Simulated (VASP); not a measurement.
# Gd: density of states with PBE

Crystal: Gd.

```
CELL_PARAMETERS angstrom
3.62646 0.00000 0.00000
-1.81323 3.14061 0.00000
0.00000 0.00000 5.76743
ATOMIC_POSITIONS crystal
Gd 0.33333 0.66667 0.25000
Gd 0.66666 0.33333 0.75000
```

```yaml
Program: VASP 6.6.1
Task: density of states
Functional: PBE
Potentials_or_basis: VASP PAW PBE potentials, release 64 (Gd)
Cutoff: 520 eV
k_mesh: 8 × 8 × 4
Occupations: fermi-dirac, width 0.1 eV
Spin: collinear spin, ferromagnetic start
Starting_moments: "[-4.0, -4.0] μB"
Dipole_correction: no
k_mesh_for_the_DOS: 12 × 12 × 6
Occupations_for_the_DOS: tetrahedron
Further_INCAR_settings: ALGO = Normal; EDIFF = 1e-06
```

The net moment is -15.22 μB per cell. The site moments are Gd -7.02 μB. The valence electrons inside the program's atomic spheres are Gd 15.18.

Levels at points of the mesh, in eV from the Fermi level:
Spin up:
```tsv
k point	band 7	band 8	band 9	band 10	band 11	band 12	band 13	band 14
(0.00, 0.00, 0.00)	-19.89	-19.88	-4.19	-1.46	0.40	0.44	0.49	0.56
(0.50, 0.00, 0.00)	-20.10	-19.99	-1.07	-0.93	-0.60	0.44	0.50	0.57
(0.00, 0.50, 0.00)	-20.10	-19.99	-1.07	-0.93	-0.60	0.44	0.50	0.57
(0.00, 0.00, 0.50)	-19.96	-19.96	-2.63	-2.63	0.31	0.31	0.52	0.52
(0.50, 0.00, 0.50)	-20.10	-20.10	-1.36	-1.36	0.26	0.26	0.54	0.54
(0.00, 0.50, 0.50)	-20.10	-20.10	-1.36	-1.36	0.26	0.26	0.54	0.54
```
Spin down:
```
           k point  band 24  band 25  band 26
(0.00, 0.00, 0.00)    -2.51     1.06     1.33
(0.50, 0.00, 0.00)    -1.77    -1.32    -0.10
(0.00, 0.50, 0.00)    -1.77    -1.32    -0.10
(0.00, 0.00, 0.50)    -3.60     0.48     0.48
(0.50, 0.00, 0.50)    -2.19    -0.48    -0.48
(0.00, 0.50, 0.50)    -2.19    -0.48    -0.48
```

Run time: 13 min on 1 thread of Intel(R) Xeon(R) 6975P-C (Granite Rapids) (shared host), peak memory 0.55 GiB.

Caveat: the bands computed are all filled at some k points, so no gap is given; spin-orbit coupling is left out, which moves the levels of the heavy elements. The state reached can hang on the start; a lower one may exist.

A closer look at the VASP input:

There is a warning in the output of the VASP run above:

```
Your highest band is occupied at some k-points! Unless you are
performing a calculation for an insulator or semiconductor, without
unoccupied bands, you have included TOO FEW BANDS!! Please increase
the parameter NBANDS in file INCAR to ensure that the highest band
is unoccupied at all k-points. It is always recommended to include
a few unoccupied bands to accelerate the convergence of
molecular-dynamics runs (even for insulators or semiconductors),
since the presence of unoccupied bands improves wavefunction
prediction and helps to suppress 'band-crossings'.
```

With 26 bands the highest one wasn't always empty. A run without an empty band can't tell whether further states should be occupied, and if they should, its results are off.

So the calculation was run again with this line in the INCAR, all else as before:

```
NBANDS = 37
```

The warning no longer appears.

|  | first run | second run |
| --- | --- | --- |
| size of the cell's net moment (μB) | 15.22 | 15.22 |

Here the values hardly move, which could only be known by checking.

Both runs used VASP 6.6.1, the later one in a build with local bug fixes. The second took 13 min on one core of an Intel Xeon 6975P-C, on a shared host.

The run was launched with:

```sh
cat potpaw_PBE.64/Gd/POTCAR > POTCAR
cp INCAR.step1 INCAR
cp KPOINTS.step1 KPOINTS
mpirun -np 1 vasp_std > vasp.out
cp INCAR.step2 INCAR
cp KPOINTS.step2 KPOINTS
mpirun -np 1 vasp_std > vasp.out
```
